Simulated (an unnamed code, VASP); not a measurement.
**Cross-check of Mo2N between VASP and the unnamed code**

Aim: how closely do two programs agree when they are given the same cell, functional and k mesh? The cell is taken from a series of runs on this material, whose earlier steps may have relaxed, scaled, displaced or heated it; both programs get it as it stands.

Program: the unnamed code. Level of theory: plane waves, with VASP 6.6.1 beside it; PBE. Results are calculated unless marked as measured.

## (1) The structure

The cell holds 3 atoms: 1 N and 2 Mo. Cell: a = 2.801 Å, b = 2.801 Å, c = 28.600 Å, α = 90.0°, β = 90.0°, γ = 120.0°. Vacuum lies along c.

Structure file:

```
N Mo
1.0
     2.80115    0.00000    0.00000
    -1.40057    2.42586    0.00000
     0.00000    0.00000   28.60000
N Mo
1 2
Direct
  0.00000 0.00000 0.34965
  0.33333 0.66667 0.39827
  0.66667 0.33333 0.30103
```

## (2) the unnamed code: zone-centre phonons, PBE

The unnamed code runs on its PAW soft_1 files.

Second derivatives magnify differences that forces hide, and they need a tight electronic threshold.

File input.yaml:

```yaml
crystal:
  lattice:
    - [2.8011454422, 0.0, 0.0]
    - [-1.4005727211, 2.4258631126, 0.0]
    - [0.0, 0.0, 28.6]
  atoms:
    - { symbol: "N", position: [0.0, 0.0, 0.3496503497] }
    - { symbol: Mo, position: [0.3333333333, 0.6666666667, 0.3982745419] }
    - { symbol: Mo, position: [0.6666666667, 0.3333333333, 0.3010261574] }
  periodic: [true, true, false]
kpoints:
  mp_grid: { grid: [18, 18, 1] }
hamiltonian:
  xc: pbe
  pseudopotentials: { kind: paw, paw: { folder: soft_1 } }
scf:
  occupations: { method: methfessel_paxton, width: 0.2 }
output:
  eigenvalues: true
phonons:
  method: dfpt
```

Started as:

```bash
$ dft run input.yaml --threads 4 --pin off --max-ram 16384MiB --backend cpu --events-out ev --progress --plain --runs-dir out
```

Numbers of over 12 decimals in the logs are rounded to 6 here.

The log of the run:

```text
Warning: crystal.symmetry: narrowed to the stabiliser of the run's FFT grids — unitary ops 12 → 6. A phonons.method: dfpt run fills in the rows of the dynamical matrix that it does not solve by its symmetry operations, which is exact only for operations that map its FFT grids onto themselves: filled in by any other, the frequencies could depend on the order in which like atoms are typed, or, by more than the grids' own error, on where the crystal sits among the grids' points. Excluded: 6 operations. The run can therefore solve more perturbations, solve them on more k-points, or both, and cost more. [rest of the remark cut]
Engine: dft, aarch64-unknown-linux-gnu
Pseudopotentials: kind: paw
Pseudopotential: N, paw, valence charge 5, recommended cutoff 420 eV (normal), soft_1/N.paw
Pseudopotential: Mo, paw, valence charge 14, recommended cutoff 420 eV (normal), soft_1/Mo.paw
Functional definition: PBE
  parameter kappa = 0.804
  parameter beta = 0.066725
  exchange = pbe_x(kappa = kappa, mu = beta*pi^2/3)
  correlation = pbe_c(beta = beta)
Crystal: 3 atoms, lattice volume = 194.343 Å³
Basis set: ecut = 420 eV, 3839 PW (Γ), exchange–correlation on 40×40×384 points (8 copies of the dense FFT grid, shifted against one another)
Bands: 21, of which v1, the nominal top of the filled ones, is band 17 counted from 1 (16 counted from 0)
Symmetry: 12 space group operations
k-points: 91 of 324 (irreducible under 2 space group operations, time reversal used)
Non-local potential: N, projectors of the file, l = 0: 2, l = 1: 2, l = 2: 1
Non-local potential: Mo, projectors of the file, l = 0: 3, l = 1: 2, l = 2: 2, l = 3: 1
PAW form: soft (Blöchl's): semilocal exchange-correlation on the pseudo side does not see the compensation charge
PAW one-centre angular grid: N, 110 points (default); XC on 64 Gauss nodes
PAW one-centre angular grid: Mo, 590 points (default); XC on 64 Gauss nodes
Initial density: superposition of atomic densities (neutral atoms: chi_scale 0, normalization atom)
Initial wavefunctions: pseudopotential atomic-orbital guess
Functional: x = pbe(κ = 0.804, μ = 0.219515), c = pbe(β = 0.066725)
SCF iter   1: F=—  HF=-10297.588821 eV  |F-HF|=—  |Δ(HF+E_count)|=         —  Δρ=7.72e-2  dr2=1.58e1  ethr=3.10e-3  ⟨swp⟩=11.6  Hψ=15480  notcnv=0
preconditioner: auto → LDOS  [metal: Δε(μ)=0.042 eV  Ē_g=8.032 eV  σ=0.200 eV  W_gap=0.18  n_scr=18 (ndim 8)  ℏωp=11.0 eV  f_vac=0.733  D(μ)=2.07/eV (n_scr^D=12)  β→1.0]
SCF iter   2: F=—  HF=-10294.854228 eV  |F-HF|=—  |Δ(HF+E_count)|=    2.73e0  S|Δr|=    0.00e0  Δρ=5.23e-2  dr2=5.17e0  ethr=3.10e-3  ⟨swp⟩=11.1  Hψ=24508  notcnv=0
automatic band count: the SCF goes on with 25 bands, as 21 were too few: they end inside the smearing window of the response
SCF iter   3: F=—  HF=-10293.925408 eV  |F-HF|=—  |Δ(HF+E_count)|=   9.29e-1  S|Δr|=    0.00e0  Δρ=8.43e-3  dr2=1.89e-1  ethr=3.10e-3  ⟨swp⟩=4.0  Hψ=6714  notcnv=0  defer=146
SCF iter   4: F=—  HF=-10293.895408 eV  |F-HF|=—  |Δ(HF+E_count)|=   3.00e-2  S|Δr|=    0.00e0  Δρ=1.39e-3  dr2=4.14e-3  ethr=5.74e-4  ⟨swp⟩=3.4  Hψ=5428  notcnv=0  defer=155
SCF iter   5: F=—  HF=-10293.895284 eV  |F-HF|=—  |Δ(HF+E_count)|=   1.24e-4  S|Δr|=    0.00e0  Δρ=4.84e-4  dr2=4.70e-4  ethr=1.26e-5  ⟨swp⟩=3.9  Hψ=4944  notcnv=0  defer=155
SCF iter   6: F=—  HF=-10293.895404 eV  |F-HF|=—  |Δ(HF+E_count)|=   1.20e-4  S|Δr|=    0.00e0  Δρ=1.52e-4  dr2=1.00e-4  ethr=1.42e-6  ⟨swp⟩=4.1  Hψ=5088  notcnv=0  defer=155
SCF iter   7: F=—  HF=-10293.895394 eV  |F-HF|=—  |Δ(HF+E_count)|=   9.84e-6  S|Δr|=    0.00e0  Δρ=4.66e-5  dr2=5.12e-6  ethr=3.04e-7  ⟨swp⟩=3.7  Hψ=4606  notcnv=0  defer=155
SCF iter   8: F=—  HF=-10293.895398 eV  |F-HF|=—  |Δ(HF+E_count)|=   3.56e-6  S|Δr|=    0.00e0  Δρ=1.63e-5  dr2=1.13e-6  ethr=1.55e-8  ⟨swp⟩=3.6  Hψ=4961  notcnv=0  defer=155
SCF iter   9: F=—  HF=-10293.895547 eV  |F-HF|=—  |Δ(HF+E_count)|=   1.49e-4  S|Δr|=    0.00e0  Δρ=6.12e-6  dr2=1.67e-7  ethr=3.43e-9  ⟨swp⟩=3.4  Hψ=3751  notcnv=0  defer=155
SCF iter  10: F=—  HF=-10293.895547 eV  |F-HF|=—  |Δ(HF+E_count)|=   1.32e-8  S|Δr|=    0.00e0  Δρ=1.28e-6  dr2=5.28e-9  ethr=5.05e-10  ⟨swp⟩=3.7  Hψ=4262  notcnv=0  defer=155
SCF iter  11: F=—  HF=-10293.895547 eV  |F-HF|=—  |Δ(HF+E_count)|=   1.92e-8  S|Δr|=    0.00e0  Δρ=3.74e-7  dr2=1.92e-10  ethr=1.60e-11  ⟨swp⟩=4.0  Hψ=5018  notcnv=0  defer=155
SCF iter  12: F=-10293.895547 eV  HF=-10293.895547 eV  |F-HF|=1.16e-10  |Δ(HF+E_count)|=  7.04e-10  S|Δr|=    0.00e0  Δρ=5.67e-8  dr2=4.08e-12  ethr=1.00e-12  ⟨swp⟩=23.3  Hψ=23958  notcnv=0
SCF 1 converged in 12 iterations: F = -10293.895547 eV  dr2 = 4.08e-12
  greatest PAW one-centre occupation: 0.999 electrons in one spin orbital (limit 2), on the Mo atom at site 2 (counted from 0), in its partial waves of l = 0
DFPT response loops at Γ: preconditioner auto → none (partly filled bands, converged f_vac=0.740); β = 0.50; Broyden in place of MSR1
SCF converged after 12 iterations
Stability not checked: this state was not tested for a lower state beside it, because cold or Methfessel-Paxton smearing, or corrected tetrahedra, fill the levels in a way that the test cannot read (fill_not_monotonic; see scf.lower_state_search)
Free energy (F): -10293.895547 eV
Harris-Foulkes:  -10293.895547 eV  (|F-HF|=1.16e-10)
Internal energy: -10293.893060 eV  (E = F + TS)
E sigma→0 (E₀):  -10293.894925 eV
Entropy (-TS):   -0.002487 eV (-0.829 meV/atom)
Fermi energy:    -5.049373 eV
--- Per-component energies (eV) ---
  E_band       = -927.480064
  E_kinetic    = 970.905176
  E_local      = -82718.236276  (includes V_loc(G=0)·N_el)
  E_nonlocal   = 333.071694
  E_hartree    = 40668.685067
  E_xc         = -409.253386
  E_vxc        = -511.269603  (∫ρ·V_xc dr)
  E_paw        = -6551.615868  (= ΣΔE_a)
  E_vpaw       = -339.322173  (= ΣTr[D̂ρ^β])
  E_aug_tail   = 0.000997  (compensation charges beyond the density's cutoff)
  E_ewald      = 37412.549536
  E_smearing   = -0.002487  (= −TS)
  E_closure    = 0.000000  (closes the sum)
  Σ components = -10293.895547   (vs F -10293.895547, Δ=0.00e0)
--- Band table (eV; the first three rows and the last of 91) ---
  k-point 0: bands = [... 13 lower, -6.2744, -6.2744, -6.0924, -5.9711, -5.4658, -4.6433, -4.6433, -4.1714, ... 4 higher]
  k-point 1: bands = [... 13 lower, -6.5526, -6.1736, -6.0315, -5.9923, -5.5103, -4.7452, -4.7286, -4.0584, ... 4 higher]
  k-point 2: bands = [... 13 lower, -7.0274, -6.2691, -5.9508, -5.8760, -5.4051, -4.8125, -4.8040, -3.8847, ... 4 higher]
  k-point 90: bands = [... 13 lower, -6.9279, -6.5944, -6.2322, -4.9877, -3.8414, -3.4605, -2.3679, -2.2374, ... 4 higher]
  ° read free of the cell's end (the report's vacuum.weakly_bound_levels)
--- Phonons (Γ-DFPT): 6 representative perturbations + reference, on 91 of 324 k-points (Σ response iterations 32) ---
  ASR residual: 4.547e-5 → 0.000e0 eV/Å²; symmetrization residual: 5.628e-6 eV/Å²
  The last average, over the group as it would stand without the narrowing to the FFT grids, took up to 5.961e-7 eV/Å² of the zone centre's force constants
  ASR residual per site (eV/Å²): 4.55e-5 4.38e-5 4.16e-5
  Γ frequencies (cm⁻¹): 0.00 0.00 0.00 123.78 123.78 178.93 252.15 252.15 592.54
  non-analytic LO–TO correction: not included (Born effective charges unavailable; polar crystals: no LO–TO splitting at Γ)
```

It took 91 s on 4 threads of Arm Neoverse V1, shared host; peak memory 1.3 GiB.

(Part 1 of 2 ends here.)

[Lines on the potential files, build, host, timing and source positions are cut from VASP's logs without a mark.]

[Logs are printed without paths, hosts, clocks, repeated set-up lines and the standing remarks that a program may print on its own settings, such as how far it seeks lower states.]

[Hosts, paths, dates, database ids (printed as entryN), source tags and the programs' standing remarks are cut or masked in the printed files.]

[VASP runs that did not converge can be left out without a line of their own.]
